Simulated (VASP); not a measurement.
# SbTe2O (P4/mmm) in VASP: a series of runs, part 2 of 2

VASP 6.6.1.

**3. Single point, PBE**

This run uses another cell than the first one, of 28.74 Å³/atom, 1.112 times its volume.

INCAR

```
SYSTEM = SbTe2O
PREC = Accurate ; ENCUT = 520
EDIFF = 1E-6 ; ISMEAR = 0
SIGMA = 0.1 ; LREAL = .FALSE.
LASPH = .TRUE. ; NELM = 60
ALGO = Normal ; ISIF = 2
LWAVE = .FALSE. ; LCHARG = .FALSE.
GGA = PE ; NBANDS = 20
```

KPOINTS

```
regular mesh
0
G
  4 4 4
  0 0 0
```

POSCAR

```
SbTe2O
1.0
    4.3837545200      0.0000000000      0.0000000000
    0.0000000000      4.3837545200      0.0000000000
    0.0000000000      0.0000000000      5.9826718600
Sb Te O
1 2 1
Direct
    0.0000000000      0.0000000000      0.0000000000
    0.0000000000      0.0000000000      0.5000000000
    0.5000000000      0.5000000000      0.0000000000
    0.5000000000      0.5000000000      0.5000000000
```

Potentials or basis: VASP PAW PBE potentials, release 64 (Sb, Te, O).

Command:

```console
cat potpaw_PBE.64/Sb/POTCAR potpaw_PBE.64/Te/POTCAR potpaw_PBE.64/O/POTCAR > POTCAR
mpirun -np 1 vasp_std > vasp.out
```

OUTCAR:

```text
SYSTEM = SbTe2O
   PREC = Accurate
   ENCUT = 520
   EDIFF = 1E-6
   ISMEAR = 0
   LREAL = .FALSE.
   LASPH = .TRUE.
   NELM = 60
   ISIF = 2
   GGA = PE

 ion  position               nearest neighbor table
   1  0.000  0.000  0.000-   2 2.99   2 2.99   3 3.10   3 3.10   3 3.10   3 3.10
   2  0.000  0.000  0.500-   1 2.99   1 2.99
   3  0.500  0.500  0.000-   1 3.10   1 3.10   1 3.10   1 3.10
   4  0.500  0.500  0.500-

  LATTYP: Found a simple tetragonal cell.
 ALAT       =     4.3837545200
 C/A-ratio  =     1.3647369698

  Lattice vectors:

 A1 = (   4.3837545200,   0.0000000000,   0.0000000000)
 A2 = (   0.0000000000,   4.3837545200,   0.0000000000)
 A3 = (   0.0000000000,   0.0000000000,   5.9826718600)

Analysis of symmetry for initial positions (statically):
=====================================================================
 Subroutine PRICEL returns:
 Original cell was already a primitive cell.

 Routine SETGRP: Setting up the symmetry group for a
 simple tetragonal supercell.

 Subroutine GETGRP returns: Found 16 space group operations
 (whereof 16 operations were pure point group operations)
 out of a pool of 16 trial point group operations.

The static configuration has the point symmetry D_4h.

Analysis of symmetry for dynamics (positions and initial velocities):
=====================================================================
 Subroutine PRICEL returns:
 Original cell was already a primitive cell.

 Routine SETGRP: Setting up the symmetry group for a
 simple tetragonal supercell.

 Subroutine GETGRP returns: Found 16 space group operations
 (whereof 16 operations were pure point group operations)
 out of a pool of 16 trial point group operations.

The dynamic configuration has the point symmetry D_4h.

 Subroutine INISYM returns: Found 16 space group operations
 (whereof 16 operations are pure point group operations),
 and found     1 'primitive' translations

----------------------------------------------------------------------------------------

                                     Primitive cell

  volume of cell :     114.9708

  direct lattice vectors                    reciprocal lattice vectors
     4.383754520  0.000000000  0.000000000     0.228114963  0.000000000  0.000000000
     0.000000000  4.383754520  0.000000000     0.000000000  0.228114963  0.000000000
     0.000000000  0.000000000  5.982671860     0.000000000  0.000000000  0.167149398

  length of vectors
     4.383754520  4.383754520  5.982671860     0.228114963  0.228114963  0.167149398

  position of ions in fractional coordinates (direct lattice)
     0.000000000  0.000000000  0.000000000
     0.000000000  0.000000000  0.500000000
     0.500000000  0.500000000  0.000000000
     0.500000000  0.500000000  0.500000000

  ion indices of the primitive-cell ions
   primitive index   ion index
                 1           1
                 2           2
                 3           3
                 4           4

----------------------------------------------------------------------------------------

 KPOINTS: regular mesh

Automatic generation of k-mesh.
 Grid dimensions read from file:
 generate k-points for:    4    4    4

 Generating k-lattice:

  Cartesian coordinates                     Fractional coordinates (reciprocal lattice)
     0.057028741  0.000000000  0.000000000     0.250000000  0.000000000  0.000000000
     0.000000000  0.057028741  0.000000000     0.000000000  0.250000000  0.000000000
     0.000000000  0.000000000  0.041787350     0.000000000  0.000000000  0.250000000

  Length of vectors
     0.057028741  0.057028741  0.041787350

  Shift w.r.t. Gamma in fractional coordinates (k-lattice)
     0.000000000  0.000000000  0.000000000

 Subroutine IBZKPT returns following result:
 ===========================================

 Found     18 irreducible k-points:

 Following reciprocal coordinates:
            Coordinates               Weight
  0.000000  0.000000  0.000000      1.000000
  0.250000  0.000000  0.000000      4.000000
  0.500000  0.000000  0.000000      2.000000
  0.250000  0.250000  0.000000      4.000000
  0.500000  0.250000  0.000000      4.000000
  0.500000  0.500000  0.000000      1.000000
[... 10 lines left out ...]
  0.500000  0.250000  0.500000      4.000000
  0.500000  0.500000  0.500000      1.000000
   k-points           NKPTS =     18   k-points in BZ     NKDIM =     18   number of bands    NBANDS=     20
   number of dos      NEDOS =    301   number of ions     NIONS =      4
   total plane-waves  NPLWV =  62208
   dimension x,y,z NGX =    36 NGY =   36 NGZ =   48
   dimension x,y,z NGXF=    72 NGYF=   72 NGZF=   96
   ions per type =               1   2   1
   NGX,Y,Z   is equivalent  to a cutoff of  13.65, 13.65, 13.34 a.u.
   NGXF,Y,Z  is equivalent  to a cutoff of  27.30, 27.30, 26.68 a.u.
 SYSTEM =  SbTe2O
   PREC   = accura    normal or accurate (medium, high low for compatibility)
   ISTART =      0    job   : 0-new  1-cont  2-samecut
   ICHARG =      2    charge: 1-file 2-atom 10-const
   ISPIN  =      1    spin polarized calculation?
   LNONCOLLINEAR =      F non collinear calculations
   LSORBIT =      F    spin-orbit coupling
   LASPH  =      T    aspherical Exc in radial PAW
   ENCUT  =  520.0 eV  38.22 Ry    6.18 a.u.   8.15  8.15 11.12*2*pi/ulx,y,z
   NELM   =     60;   NELMIN=  2; NELMDL= -5     # of ELM steps
   EDIFF  = 0.1E-05   stopping-criterion for ELM
   LREAL  =      F    real-space projection
   EDIFFG = 0.1E-04   stopping-criterion for IOM
   NSW    =      0    number of steps for IOM
   IBRION =     -1    ionic relax: 0-MD 1-quasi-New 2-CG
   NFREE  =      0    steps in history (QN), initial steepest desc. (CG)
   ISIF   =      2    stress and relaxation
   ISYM   =      2    0-nonsym 1-usesym 2-fastsym
   POTIM  = 0.5000    time-step for ionic-motion
   TEBEG  =    0.0;   TEEND  =   0.0 temperature during run
   PSTRESS=    0.0 pullay stress
   NELECT =      23.0000    total number of electrons
   NUPDOWN=      -1.0000    fix difference up-down
   EMIN   =  10.00;   EMAX   =-10.00  energy-range for DOS
   EFERMI =   0.00;   METHOD = LEGACY
   ISMEAR =     0;   SIGMA  =   0.10  broadening in eV -4-tet -1-fermi 0-gaus
   EFERMI_NEDOS =   21; number of points for ismear=-14 and -15
   IALGO  =     38    algorithm
   IMIX   =      4    mixing-type and parameters
     AMIX     =   0.40;   BMIX     =  1.00
     AMIX_MAG =   1.60;   BMIX_MAG =  1.00
  volume/ion in A,a.u.               =      28.74       193.97
  Fermi-wavevector in a.u.,A,eV,Ry     =   0.957462  1.809341 12.472917  0.916734
  Thomas-Fermi vector in A             =   2.086482
   LORBIT       =      0    0 simple, 1 ext, 2 COOP (PROOUT), +10 PAW based schemes
   GGA     = PE    functional components
   LHFCALC =     F    Hartree Fock is set to
   AEXX    =    0.0000 exact exchange contribution
   IVDW    =     0    specifies the selected vdW correction
   LEPSILON=     F    determine dielectric tensor
   LRPA    =     F    only Hartree local field effects (RPA)
 non-spin polarized calculation
 Gauss-broadening in eV      SIGMA  =   0.10
  energy-cutoff  :      520.00
  volume of cell :      114.97
 maximum number of plane-waves:      3118
 NGX is ok and might be reduce to    36
   NGX = 17   NGY = 17   NGZ = 23

 number of electron      22.9999995 magnetization

 Free energy of the ion-electron system (eV)
  ---------------------------------------------------
  ext. energy  EPLUGINS =         0.00000000
  ---------------------------------------------------
  free energy    TOTEN  =       -13.45006051 eV

  energy without entropy =      -13.43016877  energy(sigma->0) =      -13.44011464

 E-fermi :   4.7997     XC(G=0):  -9.0840

 val. band max:        4.7590695349   @ k =   0.2500   0.0000   0.0000
 cond. band min:       4.8321661787   @ k =   0.2500   0.0000   0.2500
 fundamental gap:      0.0730966438
 Fermi energy:         4.7996926481

 k-point     1 :       0.0000    0.0000    0.0000
  band No.  band energies     occupation
      1     -11.5062      2.00000
      2      -7.7855      2.00000
      3      -5.7350      2.00000
      4      -2.0627      2.00000
      5      -0.4220      2.00000
      6       1.1619      2.00000
[... 12 lines left out ...]
     19      10.7931      0.00000
[... 375 lines left out ...]
      4      -4.5338      2.00000
      5      -0.3557      2.00000
      6      -0.3557      2.00000
[... 12 lines left out ...]
     19      12.3504      0.00000
     20      12.3504      0.00000

------------------------ aborting loop because EDIFF is reached ----------------------------------------

  FORCE on cell =-STRESS in cart. coord.  units (eV):
  Direction    XX          YY          ZZ          XY          YZ          ZX
  --------------------------------------------------------------------------------------
  -------------------------------------------------------------------------------------
  Total       -3.9207833     -3.9207833     -2.7967861      0.0000000      0.0000000      0.0000000
  in kB      -54.6381254    -54.6381254    -38.9746480      0.0000000      0.0000000      0.0000000
  external PRESSURE =     -49.4169663 kB  Pullay stress =       0.0000000 kB

 VOLUME and BASIS-vectors are now :
 -----------------------------------------------------------------------------
  energy-cutoff  :      520.00
  volume of cell :      114.97
      direct lattice vectors                 reciprocal lattice vectors
     4.383754520  0.000000000  0.000000000     0.228114963  0.000000000  0.000000000
     0.000000000  4.383754520  0.000000000     0.000000000  0.228114963  0.000000000
     0.000000000  0.000000000  5.982671860     0.000000000  0.000000000  0.167149398

 POSITION                                       TOTAL-FORCE (eV/Angst)
 -----------------------------------------------------------------------------------
      0.00000      0.00000      0.00000         0.000000      0.000000      0.000000
      0.00000      0.00000      2.99134         0.000000      0.000000      0.000000
      2.19188      2.19188      0.00000         0.000000      0.000000      0.000000
      2.19188      2.19188      2.99134         0.000000      0.000000      0.000000
 -----------------------------------------------------------------------------------
    total drift:                                0.000000      0.000000      0.000000

  FREE ENERGIE OF THE ION-ELECTRON SYSTEM (eV)
  ---------------------------------------------------
  free  energy   TOTEN  =       -13.4500605083 eV

  energy  without entropy=      -13.4301687652  energy(sigma->0) =      -13.44011464
```

OSZICAR:

```text
N       E                     dE             d eps       ncg     rms          rms(c)
DAV:   1     0.108254491353E+03    0.10825E+03   -0.84600E+03   720   0.904E+02
DAV:   2    -0.626967606616E+01   -0.11452E+03   -0.11176E+03  1016   0.164E+02
DAV:   3    -0.160678473323E+02   -0.97982E+01   -0.96093E+01   880   0.534E+01
DAV:   4    -0.162066270851E+02   -0.13878E+00   -0.13867E+00   920   0.710E+00
DAV:   5    -0.162085925503E+02   -0.19655E-02   -0.19654E-02   864   0.778E-01    0.121E+01
DAV:   6    -0.199290849776E+02   -0.37205E+01   -0.28738E+01   872   0.290E+01    0.257E+01
DAV:   7    -0.136105889608E+02    0.63185E+01   -0.69946E+01   836   0.140E+01    0.565E+00
DAV:   8    -0.134811970242E+02    0.12939E+00   -0.12833E+00   752   0.516E+00    0.248E+00
DAV:   9    -0.134565077959E+02    0.24689E-01   -0.24190E-01   840   0.191E+00    0.149E+00
DAV:  10    -0.134520163694E+02    0.44914E-02   -0.23115E-02   784   0.741E-01    0.100E+00
DAV:  11    -0.134513345752E+02    0.68179E-03   -0.41043E-03   816   0.357E-01    0.582E-01
DAV:  12    -0.134502949857E+02    0.10396E-02   -0.44264E-03   820   0.266E-01    0.167E-01
DAV:  13    -0.134500570083E+02    0.23798E-03   -0.77041E-04   824   0.128E-01    0.624E-02
DAV:  14    -0.134500731348E+02   -0.16127E-04   -0.71245E-05   900   0.411E-02    0.639E-02
DAV:  15    -0.134500604108E+02    0.12724E-04   -0.37117E-05   828   0.243E-02    0.160E-02
DAV:  16    -0.134500605083E+02   -0.97463E-07   -0.52462E-06   784   0.978E-03
   1 F= -.13450061E+02 E0= -.13440115E+02  d E =-.198917E-01
```

Run time: 33 s. Hardware: 1 thread of Intel Xeon Platinum 8488C (Sapphire Rapids), shared host; peak memory 0.25 GiB.

What came out:

| Item | Value |
| --- | --- |
| Free energy | -13.4501 eV |
| Pressure | -4.9 GPa |

Caveat: spin-orbit coupling is left out, which moves the levels of the heavy elements; an odd number of electrons without spin polarisation forces a metal; a magnetic or distorted state may lie lower.

**4. Relaxation of cell and atoms, PBE**

This run uses another cell than the first one, of 28.74 Å³/atom, 1.112 times its volume.

INCAR

```
PREC = Accurate
ENCUT = 600
EDIFF = 1E-6
ISMEAR = 0
SIGMA = 0.1
LREAL = False
LASPH = True
NELM = 100
ALGO = Normal
ISIF = 3
LWAVE = False
LCHARG = False
GGA = PE
IBRION = 2
NSW = 90
EDIFFG = -0.04
```

KPOINTS

```
regular mesh
0
Gamma
  4 4 4
```

POSCAR is that of step 3.

Command:

```console
cat potpaw_PBE.64/Sb/POTCAR potpaw_PBE.64/Te/POTCAR potpaw_PBE.64/O/POTCAR > POTCAR
mpirun -np 1 vasp_std > vasp.out
```

Run time: 2.5 min. Hardware: 1 thread of Intel Xeon Platinum 8488C (Sapphire Rapids), shared host; peak memory 0.27 GiB.

Results (log left out):

| Property | Result |
| --- | --- |
| Free energy | -13.7263 eV |
| Relaxed volume | 25.68 Å³/atom |
| Relaxed cell | a = 4.106 Å, b = 4.106 Å, c = 6.094 Å, α = 90.00°, β = 90.00°, γ = 90.00° |
| Space group after relaxing (to 0.05 Å) | P4/mmm (No. 123) |
| Energy gained by relaxing | 69.0 meV/atom |
| Ionic steps | 9 |
| Pressure after relaxing | 0.0 GPa |

Step by step:
| step | energy change (eV) | largest force (eV/Å) | pressure (GPa) | volume (Å³) |
| --- | --- | --- | --- | --- |
| 1 | 0.0000 | 0.0000 | -4.95 | 114.97 |
| 2 | -0.2134 | 0.0000 | 1.31 | 100.80 |
| 3 | -0.2194 | 0.0000 | 0.24 | 102.58 |
| 4 | -0.2474 | 0.0000 | 0.34 | 102.24 |
| 5 | -0.2684 | 0.0000 | 1.03 | 101.05 |
| 6 | -0.2723 | 0.0000 | 0.82 | 101.34 |
| 7 | -0.2728 | 0.0000 | 0.74 | 101.45 |
| 8 | -0.2739 | 0.0000 | -0.57 | 103.79 |
| 9 | -0.2758 | 0.0000 | -0.01 | 102.73 |

Final structure:
```yaml
crystal:
  lattice:
    - [4.10579, 0.00000, 0.00000]
    - [0.00000, 4.10579, 0.00000]
    - [0.00000, 0.00000, 6.09420]
  atoms:
    - { symbol: Sb, position: [0.00000, 0.00000, 0.00000] }
    - { symbol: Te, position: [0.00000, 0.00000, 0.50000] }
    - { symbol: Te, position: [0.50000, 0.50000, 0.00000] }
    - { symbol: O, position: [0.50000, 0.50000, 0.50000] }
```

Levels at points of the mesh, in eV from the Fermi level:
| k point | band 7 | band 8 | band 9 | band 10 | band 11 | band 12 | band 13 | band 14 | band 15 |
| --- | --- | --- | --- | --- | --- | --- | --- | --- | --- |
| (0.00, 0.00, 0.00) | -4.05 | -2.56 | -2.56 | -1.95 | 0.30 | 1.13 | 1.13 | 2.59 | 4.60 |
| (0.50, 0.00, 0.00) | -2.26 | -2.06 | -1.86 | -1.43 | -1.27 | -0.02 | 0.21 | 0.40 | 0.63 |
| (0.50, 0.50, 0.00) | -4.05 | -3.82 | -3.82 | -3.09 | 0.55 | 1.07 | 1.07 | 3.07 | 3.07 |
| (0.00, 0.00, 0.50) | -2.99 | -2.89 | -2.89 | -2.55 | -0.17 | 1.06 | 1.06 | 1.68 | 2.77 |
| (0.50, 0.00, 0.50) | -1.85 | -1.80 | -1.70 | -1.67 | -0.64 | -0.56 | -0.51 | -0.30 | -0.04 |
| (0.50, 0.50, 0.50) | -4.20 | -4.20 | -1.72 | -1.24 | -0.63 | 0.04 | 0.87 | 0.87 | 5.51 |

Caveat: the bands computed are all filled at some k points, so no gap is given; spin-orbit coupling is left out, which moves the levels of the heavy elements.

**5. Summary**

```tsv
task	cell	cutoff (eV)	gap on the mesh (eV)	pressure (GPa)
single point	a = 4.116, b = 4.116, c = 6.102 Å, 4 atoms	520	none	-0.3
single point	a = 4.384, b = 4.384, c = 5.983 Å, 4 atoms	520	none	-4.9
relaxation of cell and atoms	relaxed from a = 4.384, b = 4.384, c = 5.983 Å, 4 atoms	600	-	0.0
```

Alike in all rows: level PBE; potentials or basis VASP PAW PBE potentials, release 64 (Sb, Te, O); no spin polarisation; k mesh 4 × 4 × 4; smearing gaussian 0.1 eV.

Caveats: some runs use coarse meshes; spin-orbit coupling is left out, which moves the levels of the heavy elements; an odd number of electrons without spin polarisation forces a metal (some runs); a magnetic or distorted state may lie lower (some runs); the bands computed are all filled at some k points, so no gap is given (some runs).

Total energies depend on the potentials used, so only differences within one code and one set of settings carry meaning.

A second look at the settings:

The output of one of the VASP runs behind these results (SbTe2O, PBE, 4×4×4 mesh) holds a warning:

```
Your highest band is occupied at some k-points! Unless you are
performing a calculation for an insulator or semiconductor, without
unoccupied bands, you have included TOO FEW BANDS!! Please increase
the parameter NBANDS in file INCAR to ensure that the highest band
is unoccupied at all k-points. It is always recommended to include
a few unoccupied bands to accelerate the convergence of
molecular-dynamics runs (even for insulators or semiconductors),
since the presence of unoccupied bands improves wavefunction
prediction and helps to suppress 'band-crossings'.
```

With 15 bands the highest one wasn't always empty. A run without an empty band can't tell whether further states should be occupied, and if they should, its results are off.

So the calculation was run again with this line in the INCAR, and nothing else changed:

```
NBANDS = 21
```

The warning no longer appears.

|  | first run | second run |
| --- | --- | --- |
| energy per atom, σ → 0 (eV) | -3.4289 | -3.4289 |
| relaxed volume per atom (Å³) | 25.68 | 25.68 |
| relaxed length of the first cell vector (Å) | 4.106 | 4.106 |
| relaxed length of the third cell vector (Å) | 6.094 | 6.093 |

Here the values hardly move, which could only be known by checking.

Both runs used VASP 6.6.1, the later one in a build with local bug fixes. The second took 169 s on one core of an Intel Xeon 6975P-C, on a shared host.
